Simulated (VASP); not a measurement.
# Re (an interface model) in VASP: relaxation of cell and atoms with PBE

Aim: the relaxation of cell and atoms of Re (an interface model) with PBE.

Program: VASP 6.6.1. These are calculated values, not measurements. Logs are shortened: lines on timing, memory, paths and dates and some standing lists are left out, and cuts for length are marked.

## (1) Starting point

The cell holds a interface, 12 atoms: a = 2.776 Å, b = 2.776 Å, c = 26.852 Å, α = 90.00°, β = 90.00°, γ = 120.00°.

The cell was built by a generator and needn't be a form met in nature.

## (2) Relaxation of cell and atoms, PBE

Contents of INCAR:

```
PREC = Accurate ; ENCUT = 520
EDIFF = 1E-7 ; ISMEAR = 1
SIGMA = 0.1 ; LREAL = F
LASPH = T ; NELM = 120
ALGO = Normal ; ISIF = 3
LWAVE = F ; LCHARG = F
GGA = PE ; IBRION = 2
NSW = 90 ; EDIFFG = -0.01
LATTICE_CONSTRAINTS = .FALSE. .FALSE. .TRUE. ; KPAR = 4
```

Contents of KPOINTS:

```
Automatic mesh
0
Gamma
  19 19 3
```

Contents of POSCAR:

```
Re
1.0
    2.7757631600      0.0000000000      0.0000000000
   -1.3878815800      2.4038813900      0.0000000000
    0.0000000000      0.0000000000     26.8524914200
Re
12
Direct
    0.0000000000      0.0000000000      0.0000000000
    0.3333330000      0.6666670000      0.0833333300
    0.0000000000      0.0000000000      0.1666666700
    0.3333330000      0.6666670000      0.2500000000
    0.0000000000      0.0000000000      0.3333333300
    0.3333330000      0.6666670000      0.4166666700
    0.6666670000      0.3333330000      0.5000000000
    0.3333330000      0.6666670000      0.5833333300
    0.6666670000      0.3333330000      0.6666666700
    0.3333330000      0.6666670000      0.7500000000
    0.6666670000      0.3333330000      0.8333333300
    0.3333330000      0.6666670000      0.9166666700
```

Potentials or basis: VASP PAW PBE potentials, release 64 (Re).

The run is started by

```bash
$ cat potpaw_PBE.64/Re/POTCAR > POTCAR
$ mpirun -np 4 vasp_std > vasp.out
```

OUTCAR:

```text
PREC = Accurate
   ENCUT = 520
   EDIFF = 1E-7
   ISMEAR = 1
   LREAL = F
   LASPH = T
   NELM = 120
   ISIF = 3
   GGA = PE
   IBRION = 2
   NSW = 90
   EDIFFG = -0.01

 ion  position               nearest neighbor table
   1  0.000  0.000  0.000-   2 2.75  12 2.75   2 2.75  12 2.75   2 2.75  12 2.75
   2  0.333  0.667  0.083-   1 2.75   3 2.75   1 2.75   1 2.75   3 2.75   3 2.75
   3  0.000  0.000  0.167-   4 2.75   2 2.75   4 2.75   4 2.75   2 2.75   2 2.75
   4  0.333  0.667  0.250-   3 2.75   5 2.75   3 2.75   5 2.75   3 2.75   5 2.75
   5  0.000  0.000  0.333-   4 2.75   6 2.75   4 2.75   4 2.75   6 2.75   6 2.75
   6  0.333  0.667  0.417-   7 2.75   7 2.75   5 2.75   5 2.75   5 2.75   7 2.75
   7  0.667  0.333  0.500-   6 2.75   8 2.75   6 2.75   8 2.75   6 2.75   8 2.75
   8  0.333  0.667  0.583-   7 2.75   7 2.75   9 2.75   9 2.75   7 2.75   9 2.75
   9  0.667  0.333  0.667-  10 2.75  10 2.75   8 2.75   8 2.75  10 2.75   8 2.75
  10  0.333  0.667  0.750-   9 2.75  11 2.75   9 2.75  11 2.75   9 2.75  11 2.75
  11  0.667  0.333  0.833-  10 2.75  10 2.75  12 2.75  12 2.75  10 2.75  12 2.75
  12  0.333  0.667  0.917-   1 2.75  11 2.75  11 2.75   1 2.75   1 2.75  11 2.75

  LATTYP: Found a hexagonal cell.
 ALAT       =     2.7757631600
 C/A-ratio  =     9.6739130366

  Lattice vectors:

 A1 = (   2.7757631600,   0.0000000000,   0.0000000000)
 A2 = (  -1.3878815800,   2.4038813900,   0.0000000000)
 A3 = (   0.0000000000,   0.0000000000,  26.8524914200)

Analysis of symmetry for initial positions (statically):
=====================================================================
 Subroutine PRICEL returns:
 Original cell was already a primitive cell.

 Routine SETGRP: Setting up the symmetry group for a
 hexagonal supercell.

 Subroutine GETGRP returns: Found 24 space group operations
 (whereof  6 operations were pure point group operations)
 out of a pool of 24 trial point group operations.

The static configuration has the point symmetry C_3v.
 The point group associated with its full space group is D_6h.

Analysis of symmetry for dynamics (positions and initial velocities):
=====================================================================
 Subroutine PRICEL returns:
 Original cell was already a primitive cell.

 Routine SETGRP: Setting up the symmetry group for a
 hexagonal supercell.

 Subroutine GETGRP returns: Found 24 space group operations
 (whereof  6 operations were pure point group operations)
 out of a pool of 24 trial point group operations.

The dynamic configuration has the point symmetry C_3v.
 The point group associated with its full space group is D_6h.

 Subroutine INISYM returns: Found 24 space group operations
 (whereof  6 operations are pure point group operations),
 and found     1 'primitive' translations

----------------------------------------------------------------------------------------

                                     Primitive cell

  volume of cell :     179.1761

  direct lattice vectors                    reciprocal lattice vectors
     2.775763160  0.000000000  0.000000000     0.360261284  0.207996951  0.000000000
    -1.387881580  2.403881390  0.000000000     0.000000000  0.415993902  0.000000000
     0.000000000  0.000000000 26.852491420     0.000000000  0.000000000  0.037240492

  length of vectors
     2.775763160  2.775763141 26.852491420     0.415993899  0.415993902  0.037240492

  position of ions in fractional coordinates (direct lattice)
     0.000000000  0.000000000  0.000000000
     0.333333000  0.666667000  0.083333330
     0.000000000  0.000000000  0.166666670
     0.333333000  0.666667000  0.250000000
     0.000000000  0.000000000  0.333333330
     0.333333000  0.666667000  0.416666670
     0.666667000  0.333333000  0.500000000
     0.333333000  0.666667000  0.583333330
     0.666667000  0.333333000  0.666666670
     0.333333000  0.666667000  0.750000000
     0.666667000  0.333333000  0.833333330
     0.333333000  0.666667000  0.916666670

  ion indices of the primitive-cell ions
   primitive index   ion index
                 1           1
                 2           2
                 3           3
                 4           4
                 5           5
                 6           6
                 7           7
                 8           8
                 9           9
                10          10
                11          11
                12          12

----------------------------------------------------------------------------------------

 KPOINTS: Automatic mesh

Automatic generation of k-mesh.
 Grid dimensions read from file:
 generate k-points for:   19   19    3

 Generating k-lattice:

  Cartesian coordinates                     Fractional coordinates (reciprocal lattice)
     0.018961120  0.010947208  0.000000000     0.052631579  0.000000000  0.000000000
     0.000000000  0.021894416  0.000000000     0.000000000  0.052631579  0.000000000
     0.000000000  0.000000000  0.012413497     0.000000000  0.000000000  0.333333333

  Length of vectors
     0.021894416  0.021894416  0.012413497

  Shift w.r.t. Gamma in fractional coordinates (k-lattice)
     0.000000000  0.000000000  0.000000000

 Subroutine IBZKPT returns following result:
 ===========================================

 Found     80 irreducible k-points:

 Following reciprocal coordinates:
            Coordinates               Weight
  0.000000  0.000000  0.000000      1.000000
  0.052632 -0.000000  0.000000      6.000000
  0.105263 -0.000000  0.000000      6.000000
  0.157895 -0.000000  0.000000      6.000000
  0.210526  0.000000  0.000000      6.000000
  0.263158 -0.000000  0.000000      6.000000
[... 16 lines left out ...]
  0.263158  0.105263  0.000000     12.000000
  0.315789  0.105263  0.000000     12.000000
 [... further k-points ...]
   k-points           NKPTS =     80   k-points in BZ     NKDIM =     80   number of bands    NBANDS=     50
   number of dos      NEDOS =    301   number of ions     NIONS =     12
   total plane-waves  NPLWV = 115200
   dimension x,y,z NGX =    24 NGY =   24 NGZ =  200
   dimension x,y,z NGXF=    48 NGYF=   48 NGZF=  400
   ions per type =              12
   NGX,Y,Z   is equivalent  to a cutoff of  14.37, 14.37, 12.38 a.u.
   NGXF,Y,Z  is equivalent  to a cutoff of  28.75, 28.75, 24.76 a.u.
 SYSTEM =  unknown system
   PREC   = accura    normal or accurate (medium, high low for compatibility)
   ISTART =      0    job   : 0-new  1-cont  2-samecut
   ICHARG =      2    charge: 1-file 2-atom 10-const
   ISPIN  =      1    spin polarized calculation?
   LNONCOLLINEAR =      F non collinear calculations
   LSORBIT =      F    spin-orbit coupling
   LASPH  =      T    aspherical Exc in radial PAW
   ENCUT  =  520.0 eV  38.22 Ry    6.18 a.u.   5.16  5.16 49.93*2*pi/ulx,y,z
   NELM   =    120;   NELMIN=  2; NELMDL= -5     # of ELM steps
   EDIFF  = 0.1E-06   stopping-criterion for ELM
   LREAL  =      F    real-space projection
   EDIFFG = -.1E-01   stopping-criterion for IOM
   NSW    =     90    number of steps for IOM
   IBRION =      2    ionic relax: 0-MD 1-quasi-New 2-CG
   NFREE  =      1    steps in history (QN), initial steepest desc. (CG)
   ISIF   =      3    stress and relaxation
   ISYM   =      2    0-nonsym 1-usesym 2-fastsym
   POTIM  = 0.5000    time-step for ionic-motion
   TEBEG  =    0.0;   TEEND  =   0.0 temperature during run
   PSTRESS=    0.0 pullay stress
   NELECT =      84.0000    total number of electrons
   NUPDOWN=      -1.0000    fix difference up-down
   EMIN   =  10.00;   EMAX   =-10.00  energy-range for DOS
   EFERMI =   0.00;   METHOD = LEGACY
   ISMEAR =     1;   SIGMA  =   0.10  broadening in eV -4-tet -1-fermi 0-gaus
   EFERMI_NEDOS =   21; number of points for ismear=-14 and -15
   IALGO  =     38    algorithm
   IMIX   =      4    mixing-type and parameters
     AMIX     =   0.40;   BMIX     =  1.00
     AMIX_MAG =   1.60;   BMIX_MAG =  1.00
  volume/ion in A,a.u.               =      14.93       100.76
  Fermi-wavevector in a.u.,A,eV,Ry     =   1.271768  2.403293 22.005982  1.617394
  Thomas-Fermi vector in A             =   2.404683
   LORBIT       =      0    0 simple, 1 ext, 2 COOP (PROOUT), +10 PAW based schemes
   GGA     = PE    functional components
   LHFCALC =     F    Hartree Fock is set to
   AEXX    =    0.0000 exact exchange contribution
   IVDW    =     0    specifies the selected vdW correction
   LEPSILON=     F    determine dielectric tensor
   LRPA    =     F    only Hartree local field effects (RPA)
 conjugate gradient relaxation of ions
 non-spin polarized calculation
 Methfessel and Paxton  Order N= 1 SIGMA  =   0.10
  energy-cutoff  :      520.00
  volume of cell :      179.18
 maximum number of plane-waves:      4853
 NGX is ok and might be reduce to    24
   NGX = 11   NGY = 11   NGZ = 99

--------------------------------------- Ionic step        1  -------------------------------------------

 number of electron      83.9999997 magnetization

 Free energy of the ion-electron system (eV)
  ---------------------------------------------------
  ext. energy  EPLUGINS =         0.00000000
  ---------------------------------------------------
  free energy    TOTEN  =      -149.07172779 eV

  energy without entropy =     -149.07096652  energy(sigma->0) =     -149.07147403

------------------------ aborting loop because EDIFF is reached ----------------------------------------

  FORCE on cell =-STRESS in cart. coord.  units (eV):
  Direction    XX          YY          ZZ          XY          YZ          ZX
  --------------------------------------------------------------------------------------
  -------------------------------------------------------------------------------------
  Total       -0.2581209     -0.2581209      0.2256849      0.0000000      0.0000000     -0.0000000
  in kB       -2.3080953     -2.3080953      2.0180552      0.0000000      0.0000000     -0.0000000
  external PRESSURE =      -0.8660451 kB  Pullay stress =       0.0000000 kB
[... 123 lines left out ...]
  energy  without entropy=     -149.0710317975  energy(sigma->0) =     -149.07155284

--------------------------------------- Ionic step        4  -------------------------------------------

 number of electron      83.9999997 magnetization

 Free energy of the ion-electron system (eV)
  ---------------------------------------------------
  ext. energy  EPLUGINS =         0.00000000
  ---------------------------------------------------
  free energy    TOTEN  =      -149.07188417 eV

  energy without entropy =     -149.07110681  energy(sigma->0) =     -149.07162505

 E-fermi :   7.7258     XC(G=0): -13.6481

 val. band max:        7.7206848350   @ k =   0.2105   0.0000   0.0000
 cond. band min:       7.7293383576   @ k =   0.3158   0.3158   0.3333
 fundamental gap:      0.0086535225
 Fermi energy:         7.7257633814

 k-point     1 :       0.0000    0.0000    0.0000
  band No.  band energies     occupation
      1      -2.0632      2.00000
      2      -1.7734      2.00000
      3      -1.7060      2.00000
      4      -0.8736      2.00000
      5      -0.8390      2.00000
      6       0.2524      2.00000
[... 1261 lines left out ...]
     49      10.1231      0.00000
     50      10.2876      0.00000

 [... further k-points ...]

------------------------ aborting loop because EDIFF is reached ----------------------------------------

  FORCE on cell =-STRESS in cart. coord.  units (eV):
  Direction    XX          YY          ZZ          XY          YZ          ZX
  --------------------------------------------------------------------------------------
  -------------------------------------------------------------------------------------
  Total       -0.3134518     -0.3134518      0.0184608      0.0000000      0.0000000     -0.0000000
  in kB       -2.8021737     -2.8021736      0.1650346      0.0000000      0.0000000     -0.0000000
  external PRESSURE =      -1.8131042 kB  Pullay stress =       0.0000000 kB
[... 27 lines left out ...]
  FREE ENERGIE OF THE ION-ELECTRON SYSTEM (eV)
  ---------------------------------------------------
  free  energy   TOTEN  =      -149.0718841737 eV

  energy  without entropy=     -149.0711068068  energy(sigma->0) =     -149.07162505

 reached required accuracy - stopping structural energy minimisation
```

It took 20 min on 4 MPI ranks of Intel Xeon 6975P-C (Granite Rapids), shared host; peak memory 0.66 GiB.

Results:

```yaml
Free_energy: -149.0719 eV
Relaxed_volume: 14.93 Å³/atom
Relaxed_cell: a = 2.776 Å, b = 2.776 Å, c = 26.859 Å, α = 90.00°, β = 90.00°, γ = 120.00°
Space_group_after_relaxing_to_0.05_Å: P6_3/mmc (No. 194)
Energy_gained_by_relaxing: 0.0 meV/atom
Ionic_steps: 4
Pressure_after_relaxing: -0.2 GPa
Largest_force_after_relaxing: 0.007 eV/Å
```

Forces in eV/Å, atoms in the order of the input:
```
Re   0.000  0.000 -0.002
Re   0.000  0.000 -0.007
Re   0.000  0.000  0.000
Re   0.000  0.000  0.007
Re   0.000  0.000  0.002
Re   0.000  0.000  0.000
Re   0.000  0.000 -0.002
Re   0.000  0.000 -0.007
Re   0.000  0.000  0.000
Re   0.000  0.000  0.007
Re   0.000  0.000  0.002
Re   0.000  0.000  0.000
```

Step by step:
| step | energy change (eV) | largest force (eV/Å) | pressure (GPa) | volume (Å³) |
| --- | --- | --- | --- | --- |
| 1 | 0.0000 | 0.0305 | -0.09 | 179.18 |
| 2 | 0.0000 | 0.0088 | -0.43 | 179.34 |
| 3 | -0.0001 | 0.0197 | -0.24 | 179.25 |
| 4 | -0.0002 | 0.0067 | -0.18 | 179.22 |

Final structure:
```
Re
1.0
     2.77576    0.00000    0.00000
    -1.38788    2.40388    0.00000
     0.00000    0.00000   26.85906
Re
12
Direct
  0.00000 0.00000 0.99993
  0.33333 0.66667 0.08332
  0.00000 0.00000 0.16667
  0.33333 0.66667 0.25002
  0.00000 0.00000 0.33340
  0.33333 0.66667 0.41667
  0.66667 0.33333 0.49993
  0.33333 0.66667 0.58332
  0.66667 0.33333 0.66667
  0.33333 0.66667 0.75002
  0.66667 0.33333 0.83340
  0.33333 0.66667 0.91667
```

Levels at points of the mesh, in eV from the Fermi level:
| k point | band 39 | band 40 | band 41 | band 42 | band 43 | band 44 | band 45 | band 46 |
| --- | --- | --- | --- | --- | --- | --- | --- | --- |
| (0.00, 0.00, 0.00) | -1.22 | -1.17 | -1.17 | -0.87 | -0.87 | -0.84 | -0.84 | -0.30 |

Caveat: the bands computed are all filled at some k points, so no gap is given. Spin-orbit coupling is left out, which matters for the levels of Re.

A second look at the settings:

The output of the VASP run above holds a warning:

```
Your highest band is occupied at some k-points! Unless you are
performing a calculation for an insulator or semiconductor, without
unoccupied bands, you have included TOO FEW BANDS!! Please increase
the parameter NBANDS in file INCAR to ensure that the highest band
is unoccupied at all k-points. It is always recommended to include
a few unoccupied bands to accelerate the convergence of
molecular-dynamics runs (even for insulators or semiconductors),
since the presence of unoccupied bands improves wavefunction
prediction and helps to suppress 'band-crossings'.
```

With 50 bands the highest one wasn't always empty. A run without an empty band can't tell whether further states should be occupied, and if they should, its results are off.

So the calculation was run again with this line in the INCAR, all else as before:

```
NBANDS = 70
```

The warning no longer appears.

|  | first run | second run |
| --- | --- | --- |
| energy per atom, σ → 0 (eV) | -12.4226 | -12.4226 |
| relaxed volume per atom (Å³) | 14.93 | 14.93 |

Here the values hardly move, which could only be known by checking. Both runs hold part of the cell fixed (LATTICE_CONSTRAINTS).

Both runs used VASP 6.6.1, the later one in a build with local bug fixes. The second took 114 min on one core of an Intel Xeon Platinum 8375C, on a shared host.
